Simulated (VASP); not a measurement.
# PbO (F-43m) in VASP: G0W0 quasiparticle levels with PBE

Aim: the G0W0 quasiparticle levels of PbO with PBE.

Everything below comes from runs of VASP 6.6.1. Logs are shortened: lines on timing, memory, paths and dates and some standing lists are left out, and cuts for length are marked.

### 1 The cell of the first run

Symmetry: F-43m, No. 216, cubic system. Conventional cell: a = 5.598 Å, b = 5.598 Å, c = 5.598 Å, α = 90.00°, β = 90.00°, γ = 90.00°. Within 3.2 Å of Pb (site symmetry -43m) lie 4 O at 2.42 Å. Within 3.2 Å of O (site symmetry -43m) lie 4 Pb at 2.42 Å.

### 2 G0W0 quasiparticle levels, PBE

POSCAR reads:

```
PbO
1.0
    0.0000000000      2.7987768021      2.7987768021
    2.7987768021      0.0000000000      2.7987768021
    2.7987768021      2.7987768021      0.0000000000
Pb O
1 1
Direct
    0.0000000000      0.0000000000      0.0000000000
    0.2500000000      0.2500000000      0.2500000000
```

INCAR.step1 reads:

```
SYSTEM = PbO
ALGO = Normal
EDIFF = 1E-8
ENCUT = 500
GGA = PE
ISMEAR = 0
LASPH = .True.
LCHARG = .False.
LREAL = .False.
LWAVE = .True.
NELM = 100
PREC = Accurate
SIGMA = 0.01
```

INCAR.step2 reads:

```
SYSTEM = PbO
ALGO = Exact
EDIFF = 1E-8
ENCUT = 500
GGA = PE
ISMEAR = 0
ISTART = 1
LASPH = .True.
LCHARG = .False.
LOPTICS = .True.
LREAL = .False.
LWAVE = .True.
NBANDS = 477
NELM = 1
PREC = Accurate
SIGMA = 0.01
```

INCAR.step3 reads:

```
SYSTEM = PbO
ALGO = EVGW0
EDIFF = 1E-8
ENCUT = 500
ENCUTGW = 200
GGA = PE
ISMEAR = 0
ISTART = 1
LASPH = .True.
LCHARG = .False.
LREAL = .False.
LWAVE = .False.
NBANDS = 477
NBANDSGW = 19
NELMGW = 1
NOMEGA = 48
PREC = Accurate
PRECFOCK = Fast
SIGMA = 0.01
```

KPOINTS reads:

```
k-points
0
Gamma
  6 6 6
  0 0 0
```

Potentials or basis: VASP PAW PBE potentials, release 64 (Pb_d_GW, O_GW).

On the command line:

```console
$ cat potpaw_PBE.64/Pb_d_GW/POTCAR potpaw_PBE.64/O_GW/POTCAR > POTCAR
$ cp INCAR.step1 INCAR
$ mpirun -np 1 vasp_std > vasp.out
$ cp INCAR.step2 INCAR
$ mpirun -np 1 vasp_std > vasp.out
$ cp INCAR.step3 INCAR
$ mpirun -np 1 vasp_std > vasp.out
```

OUTCAR:

```text
SYSTEM = PbO
   EDIFF = 1E-8
   ENCUT = 500
   ENCUTGW = 200
   GGA = PE
   ISMEAR = 0
   ISTART = 1
   LASPH = .True.
   LREAL = .False.
   NELMGW = 1
   PREC = Accurate
   PRECFOCK = Fast

 ion  position               nearest neighbor table
   1  0.000  0.000  0.000-   2 2.42   2 2.42   2 2.42   2 2.42
   2  0.250  0.250  0.250-   1 2.42   1 2.42   1 2.42   1 2.42

  LATTYP: Found a face centered cubic cell.
 ALAT       =     5.5975536042

  Lattice vectors:

 A1 = (   0.0000000000,   2.7987768021,   2.7987768021)
 A2 = (   2.7987768021,   0.0000000000,   2.7987768021)
 A3 = (   2.7987768021,   2.7987768021,   0.0000000000)

Analysis of symmetry for initial positions (statically):
=====================================================================
 Subroutine PRICEL returns:
 Original cell was already a primitive cell.

 Routine SETGRP: Setting up the symmetry group for a
 face centered cubic supercell.

 Subroutine GETGRP returns: Found 24 space group operations
 (whereof 24 operations were pure point group operations)
 out of a pool of 48 trial point group operations.

The static configuration has the point symmetry T_d .

Analysis of symmetry for dynamics (positions and initial velocities):
=====================================================================
 Subroutine PRICEL returns:
 Original cell was already a primitive cell.

 Routine SETGRP: Setting up the symmetry group for a
 face centered cubic supercell.

 Subroutine GETGRP returns: Found 24 space group operations
 (whereof 24 operations were pure point group operations)
 out of a pool of 48 trial point group operations.

The dynamic configuration has the point symmetry T_d .

 Subroutine INISYM returns: Found 24 space group operations
 (whereof 24 operations are pure point group operations),
 and found     1 'primitive' translations

----------------------------------------------------------------------------------------

                                     Primitive cell

  volume of cell :      43.8465

  direct lattice vectors                    reciprocal lattice vectors
     0.000000000  2.798776802  2.798776802    -0.178649473  0.178649473  0.178649473
     2.798776802  0.000000000  2.798776802     0.178649473 -0.178649473  0.178649473
[... 42 lines left out ...]
  0.000000  0.000000  0.000000      1.000000
  0.166667  0.000000  0.000000      8.000000
  0.333333  0.000000  0.000000      8.000000
  0.500000  0.000000  0.000000      4.000000
  0.166667  0.166667  0.000000      6.000000
  0.333333  0.166667  0.000000     24.000000
[... 8 lines left out ...]
 -0.333333  0.333333  0.166667     24.000000
 -0.333333  0.500000  0.166667     12.000000
   k-points           NKPTS =     16   k-points in BZ     NKDIM =    216   number of bands    NBANDS=    477
   number of dos      NEDOS =    301   number of ions     NIONS =      2
   total plane-waves  NPLWV =  27000
   dimension x,y,z NGX =    30 NGY =   30 NGZ =   30
   dimension x,y,z NGXF=    60 NGYF=   60 NGZF=   60
   ions per type =               1   1
   NGX,Y,Z   is equivalent  to a cutoff of  12.60, 12.60, 12.60 a.u.
   NGXF,Y,Z  is equivalent  to a cutoff of  25.20, 25.20, 25.20 a.u.
 SYSTEM =  PbO
   PREC   = accura    normal or accurate (medium, high low for compatibility)
   ISTART =      1    job   : 0-new  1-cont  2-samecut
   ICHARG =      0    charge: 1-file 2-atom 10-const
   ISPIN  =      1    spin polarized calculation?
   LNONCOLLINEAR =      F non collinear calculations
   LSORBIT =      F    spin-orbit coupling
   LASPH  =      T    aspherical Exc in radial PAW
   ENCUT  =  500.0 eV  36.75 Ry    6.06 a.u.   7.22  7.22  7.22*2*pi/ulx,y,z
   NELM   =     60;   NELMIN=  2; NELMDL=  0     # of ELM steps
   EDIFF  = 0.1E-07   stopping-criterion for ELM
   LREAL  =      F    real-space projection
   EDIFFG = 0.1E-06   stopping-criterion for IOM
   NSW    =      0    number of steps for IOM
   IBRION =     -1    ionic relax: 0-MD 1-quasi-New 2-CG
   NFREE  =      0    steps in history (QN), initial steepest desc. (CG)
   ISIF   =      0    stress and relaxation
   ISYM   =      3    0-nonsym 1-usesym 2-fastsym
   POTIM  = 0.5000    time-step for ionic-motion
   TEBEG  =    0.0;   TEEND  =   0.0 temperature during run
   PSTRESS=    0.0 pullay stress
   NELECT =      22.0000    total number of electrons
   NUPDOWN=      -1.0000    fix difference up-down
   EMIN   =  10.00;   EMAX   =-10.00  energy-range for DOS
   EFERMI =   0.00;   METHOD = LEGACY
   ISMEAR =     0;   SIGMA  =   0.01  broadening in eV -4-tet -1-fermi 0-gaus
   EFERMI_NEDOS =   21; number of points for ismear=-14 and -15
   IALGO  =     38    algorithm
   IMIX   =      4    mixing-type and parameters
     AMIX     =   0.40;   BMIX     =  1.00
     AMIX_MAG =   1.60;   BMIX_MAG =  1.00
  volume/ion in A,a.u.               =      21.92       147.95
  Fermi-wavevector in a.u.,A,eV,Ry     =   1.300881  2.458308 23.025010  1.692291
  Thomas-Fermi vector in A             =   2.432051
   LORBIT       =      0    0 simple, 1 ext, 2 COOP (PROOUT), +10 PAW based schemes
   GGA     = PE    functional components
   LHFCALC =     T    Hartree Fock is set to
   PRECFOCK=fast      Normal, Fast or Accurate (Low or Medium for compatibility)
   ENCUT4O =  -1.0   cutoff for four orbital integrals eV
   NKREDX  =     1    reduce k-point grid by
   NKREDY  =     1    reduce k-point grid by
   NKREDZ  =     1    reduce k-point grid by
   AEXX    =    1.0000 exact exchange contribution
   HFSCREEN=    0.0000 screening length (either q_TF or 0.3 A-1)
   HFSCREENC=   0.0000 screening length for correlation (either q_TF or 0.3 A-1)
   ENCUTFOCK=  -1.0 apply spherical cutoff to Coloumb kernel
   IVDW    =     0    specifies the selected vdW correction
   LEPSILON=     F    determine dielectric tensor
   LRPA    =     F    only Hartree local field effects (RPA)
   LRPAFORCE           =     F    calculate RPA forces
   ENCUTGW             = 200.0    cutoff for response function in eV
   ENCUTGWSOFT         = 160.0    soft cutoff for Coulomb kernel in GW response function in eV
   ENCUTLF             =  -1.0    cutoff for local field effects
   NELMGW              =     1    number of iterations in solving QP/BSE equation
   NELMHF              =     1    number of iterations in the inner HF iteration
   NKREDLFX            =     1    NKREDLFY  =   1   NKREDLFZ  =   1
 non-spin polarized calculation
 Gauss-broadening in eV      SIGMA  =   0.01
  energy-cutoff  :      500.00
  volume of cell :       43.85
 maximum number of plane-waves:      1139
 NGX is ok and might be reduce to    30
  NGX = 18; NGY = 18; NGZ = 18
   NGX = 15   NGY = 15   NGZ = 15
 maximum number of plane-waves:       295

 QP shifts <psi_nk| G(iteration)W_0 |psi_nk>: iteration 1
 for sc-GW calculations column KS-energies equals QP-energies in previous step
 and V_xc(KS)=  KS-energies - (<T + V_ion + V_H > + <T+V_H+V_ion>^1  + <V_x>^1)

 k-point   1 :       0.0000    0.0000    0.0000
  band No.  KS-energies  QP-energies   sigma(KS)   V_xc(KS)     V^pw_x(r,r')   Z            occupation Imag(sigma)

      1    -136.6833    -164.5808     -29.1354       5.4440     -36.1646       0.8068       2.0000       1.6280
      2     -15.4282     -17.7380     -21.4854     -18.4314     -29.7662       0.7564       2.0000       2.8020
      3     -14.1010     -23.6421     -21.4750      -9.9236     -25.3117       0.8260       2.0000       1.0513
      4     -14.1010     -23.6421     -21.4750      -9.9236     -25.3117       0.8260       2.0000       1.0513
      5     -14.1010     -23.6421     -21.4750      -9.9236     -25.3117       0.8260       2.0000       1.0513
      6     -14.0022     -23.5823     -21.5103      -9.8563     -25.2599       0.8220       2.0000       0.9674
[... 343 lines left out ...]
      5     -13.9769     -23.5654     -21.5403      -9.8665     -25.2978       0.8214       2.0000       0.9742
      6     -13.9615     -23.5622     -21.5947      -9.9053     -25.3847       0.8213       2.0000       0.9955
[... 11 lines left out ...]
     18      17.1188      17.9555      -8.1693      -9.1308      -3.6046       0.8703       0.0000      -1.0395
     19      19.1671      20.1065      -8.1079      -9.1825      -3.4515       0.8741       0.0000      -1.0909
```

OUTCAR.step1:

```text
SYSTEM = PbO
   EDIFF = 1E-8
   ENCUT = 500
   GGA = PE
   ISMEAR = 0
   LASPH = .True.
   LREAL = .False.
[... 498 lines left out ...]
      0.00000      0.00000      0.00000        -0.000000      0.000000      0.000000
      1.39939      1.39939      1.39939         0.000000     -0.000000     -0.000000
 -----------------------------------------------------------------------------------
    total drift:                               -0.000000     -0.000000     -0.000000

  FREE ENERGIE OF THE ION-ELECTRON SYSTEM (eV)
  ---------------------------------------------------
  free  energy   TOTEN  =       -10.3489029371 eV

  energy  without entropy=      -10.3489029371  energy(sigma->0) =      -10.34890294
```

Run time: 3.3 h. Hardware: 1 thread of Intel Xeon 8259CL, shared host; peak memory 2.6 GiB.

What came out:

```
Quasiparticle gap                                   : 1.38 eV
Least direct quasiparticle gap                      : 1.65 eV
Band gap of the starting levels on the mesh         : 0.48 eV
Least direct gap of the starting levels on the mesh : 0.61 eV
```

Caveat: screening cutoff and mesh are small and nothing is extrapolated, so the quasiparticle values aren't converged; the structure was generated, so it needn't be the stable form of PbO; spin-orbit coupling is left out, which moves the levels of the heavy elements.

Refining the calculation:

There is a warning in the output of the VASP run above:

```
Automatic setting of frequency mesh for GW failed. Frequency mesh
properly not suitable for determining QP energies. Consider
increasing number of kpoints.
```

The frequency grid, with NOMEGA = 48 and OMEGAMAX left to VASP, is too coarse for a Kohn–Sham gap of 0.48 eV. The warning speaks of k-points, but it appears when OMEGAMAX/NOMEGA is more than about half the Kohn–Sham gap, and a denser frequency grid ends it on the same k mesh.

The run was repeated with these lines in the INCAR, all else as before:

```
NOMEGA = 144
OMEGAMAX = 30
```

The warning no longer appears. A third run, with NOMEGA = 240, tests whether that is enough.

|  | first run | second run | third run |
| --- | --- | --- | --- |
| quasiparticle gap (eV) | 1.38 | 0.56 | 0.54 |
| least direct quasiparticle gap (eV) | 1.65 | 0.81 | 0.78 |

The coarse grid made the gap 0.82 eV wider than the second run's. Refining further moves it by only 0.02 eV, so about 0.54 eV is the value to keep from these settings. The k mesh, the bands and the response cutoff are unchanged, so this says nothing about their convergence.

All runs used VASP 6.6.1, the later ones in a build with local bug fixes that don't change this comparison. The second took 71 min on one core of an Intel Xeon 6975P-C, on a shared host.
